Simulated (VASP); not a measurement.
Here is a VASP 6.6.1 calculation.

The input POSCAR:

```
PbO
1.0
    3.1793716482      0.0000000000      0.0000000000
    0.0000000000      3.1793716482      0.0000000000
    0.0000000000      0.0000000000      3.1793716482
Pb O
1 1
Direct
    0.0000000000      0.0000000000      0.0000000000
    0.5000000000      0.5000000000      0.5000000000
```

The input INCAR.step1:

```
  ALGO = Normal
  EDIFF = 1E-8
  ENCUT = 500
  ISMEAR = 0
  LASPH = True
  LCHARG = False
  LREAL = False
  LWAVE = True
  NELM = 60
  PREC = Accurate
  SIGMA = 0.01
```

File INCAR.step2:

```
  ALGO = Exact
  EDIFF = 1E-8
  ENCUT = 500
  ISMEAR = 0
  ISTART = 1
  LASPH = True
  LCHARG = False
  LOPTICS = True
  LREAL = False
  LWAVE = True
  NBANDS = 71
  NELM = 1
  PREC = Accurate
  SIGMA = 0.01
```

File INCAR.step3:

```
  ALGO = EVGW0
  EDIFF = 1E-8
  ENCUT = 500
  ENCUTGW = 80.0
  ISMEAR = 0
  ISTART = 1
  LASPH = True
  LCHARG = False
  LREAL = False
  LWAVE = False
  NBANDS = 71
  NBANDSGW = 19
  NELMGW = 1
  NOMEGA = 48
  PREC = Accurate
  PRECFOCK = Fast
  SIGMA = 0.01
```

KPOINTS

```
k-points
0
Gamma
  4 4 4
```

Potentials or basis: VASP PAW LDA potentials, release 64 (Pb_d_GW, O_GW).

Launch:

```console
$ cat potpaw_LDA.64/Pb_d_GW/POTCAR potpaw_LDA.64/O_GW/POTCAR > POTCAR
$ cp INCAR.step1 INCAR
$ mpirun -np 1 vasp_std > vasp.out
$ cp INCAR.step2 INCAR
$ mpirun -np 1 vasp_std > vasp.out
$ cp INCAR.step3 INCAR
$ mpirun -np 1 vasp_std > vasp.out
```

**Question.** Predict the quasiparticle gap.

**Answer.** 1.17 eV.

**Question.** Estimate the least direct quasiparticle gap.

**Answer.** 1.38 eV.

**Question.** Estimate the band gap on the k mesh, mean-field level.

**Answer.** 0.67 eV, indirect (least direct gap 0.80 eV).

Caveat: the k points lie up to 0.49 Å⁻¹ apart; screening cutoff and mesh are small and nothing is extrapolated, so the quasiparticle values aren't converged; spin-orbit coupling is left out, which moves the levels of the heavy elements. A k mesh can miss the band edges.

The VASP run behind this (2 atoms in its input) took 99 s of wall time on one MPI rank of Intel Xeon 6975P-C. The host was shared with other jobs, which can slow a run.

A closer look at the VASP input:

There is a warning in the output of the VASP run above:

```
Automatic setting of frequency mesh for GW failed. Frequency mesh
properly not suitable for determining QP energies. Consider
increasing number of kpoints.
```

The frequency grid, with NOMEGA = 48 and OMEGAMAX left to VASP, is too coarse for a Kohn–Sham gap of 0.67 eV. The warning speaks of k-points, but it appears when OMEGAMAX/NOMEGA is more than about half the Kohn–Sham gap, and a denser frequency grid ends it on the same k mesh.

The run was repeated with these lines in the INCAR, all else as before:

```
NOMEGA = 112
OMEGAMAX = 30
```

The warning no longer appears. A third run, with NOMEGA = 208, tests whether that is enough.

|  | first run | second run | third run |
| --- | --- | --- | --- |
| quasiparticle gap (eV) | 1.17 | 0.66 | 0.63 |
| least direct quasiparticle gap (eV) | 1.38 | 1.29 | 1.27 |

The coarse grid made the gap 0.51 eV wider than the second run's. Refining further moves it by only 0.03 eV, so about 0.63 eV is the value to keep from these settings. The k mesh, the bands and the response cutoff are unchanged, so this says nothing about their convergence.

All runs used VASP 6.6.1, the later ones in a build with local bug fixes that don't change this comparison. The second took 128 s on one core of an Intel Xeon Platinum 8375C, on a shared host.
